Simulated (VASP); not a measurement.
Input of a VASP 6.6.1 run:

The input POSCAR:

```
ZrO2
1.0
    0.0000000000      2.5447135875      2.5447135875
    2.5447135875      0.0000000000      2.5447135875
    2.5447135875      2.5447135875      0.0000000000
Zr O
1 2
Direct
    0.0000000000      0.0000000000      0.0000000000
    0.2500000000      0.2500000000      0.2500000000
    0.7500000000      0.7500000000      0.7500000000
```

Contents of INCAR.step1:

```
SYSTEM = ZrO2
ALGO = Normal
EDIFF = 1E-8
ENCUT = 500
GGA = PE
ISMEAR = 0
LASPH = .TRUE.
LCHARG = .FALSE.
LREAL = .FALSE.
LWAVE = .TRUE.
NELM = 100
PREC = Accurate
SIGMA = 0.01
```

File INCAR.step2:

```
SYSTEM = ZrO2
ALGO = Exact
EDIFF = 1E-8
ENCUT = 500
GGA = PE
ISMEAR = 0
ISTART = 1
LASPH = .TRUE.
LCHARG = .FALSE.
LOPTICS = .TRUE.
LREAL = .FALSE.
LWAVE = .TRUE.
NBANDS = 72
NELM = 1
PREC = Accurate
SIGMA = 0.01
```

Contents of INCAR.step3:

```
SYSTEM = ZrO2
ALGO = EVGW0
EDIFF = 1E-8
ENCUT = 500
ENCUTGW = 80.0
GGA = PE
ISMEAR = 0
ISTART = 1
LASPH = .TRUE.
LCHARG = .FALSE.
LREAL = .FALSE.
LWAVE = .FALSE.
NBANDS = 72
NBANDSGW = 20
NELMGW = 1
NOMEGA = 48
PREC = Accurate
PRECFOCK = Fast
SIGMA = 0.01
```

The input KPOINTS:

```
k-points
0
G
  4 4 4
  0 0 0
```

Potentials or basis: VASP PAW PBE potentials, release 64 (Zr_sv_GW, O_GW).

Command:

```sh
$ cat potpaw_PBE.64/Zr_sv_GW/POTCAR potpaw_PBE.64/O_GW/POTCAR > POTCAR
$ cp INCAR.step1 INCAR
$ mpirun -np 1 vasp_std > vasp.out
$ cp INCAR.step2 INCAR
$ mpirun -np 1 vasp_std > vasp.out
$ cp INCAR.step3 INCAR
$ mpirun -np 1 vasp_std > vasp.out
```

(1) Predict the quasiparticle gap.

(2) What does it give for the least direct quasiparticle gap?

(3) What does it give for the band gap of the starting levels on the mesh?

(4) What does it give for the least direct gap of the starting levels on the mesh?

## Answers

(1) 4.69 eV.

(2) 5.08 eV.

(3) 3.36 eV.

(4) 3.81 eV.

Caveat: the k points lie up to 0.53 Å⁻¹ apart; screening cutoff and mesh are small and nothing is extrapolated, so the quasiparticle values aren't converged.

A closer look at the VASP input:

A setting needs another look in the VASP run above. The frequency grid, with NOMEGA = 48 and OMEGAMAX left to VASP, is too coarse. By default VASP stretches the grid to reach the deepest valence level, and Zr_sv_GW holds deep semicore states, so few points are left for the transitions near the gap.

The run was repeated with these lines in the INCAR, and nothing else changed:

```
NOMEGA = 96
OMEGAMAX = 30
```

A third run, with NOMEGA = 192, tests whether that is enough.

|  | first run | second run | third run |
| --- | --- | --- | --- |
| quasiparticle gap (eV) | 4.69 | 4.62 | 4.61 |
| least direct quasiparticle gap (eV) | 5.08 | 5.02 | 4.99 |

The coarse grid made the gap 0.07 eV wider than the second run's. Refining further moves it by only 0.01 eV, so about 4.61 eV is the value to keep from these settings. The k mesh, the bands and the response cutoff are unchanged, so this says nothing about their convergence.

All runs used VASP 6.6.1, the later ones in a build with local bug fixes that don't change this comparison. The second took 125 s on one core of an Intel Xeon Platinum 8375C, on a shared host.
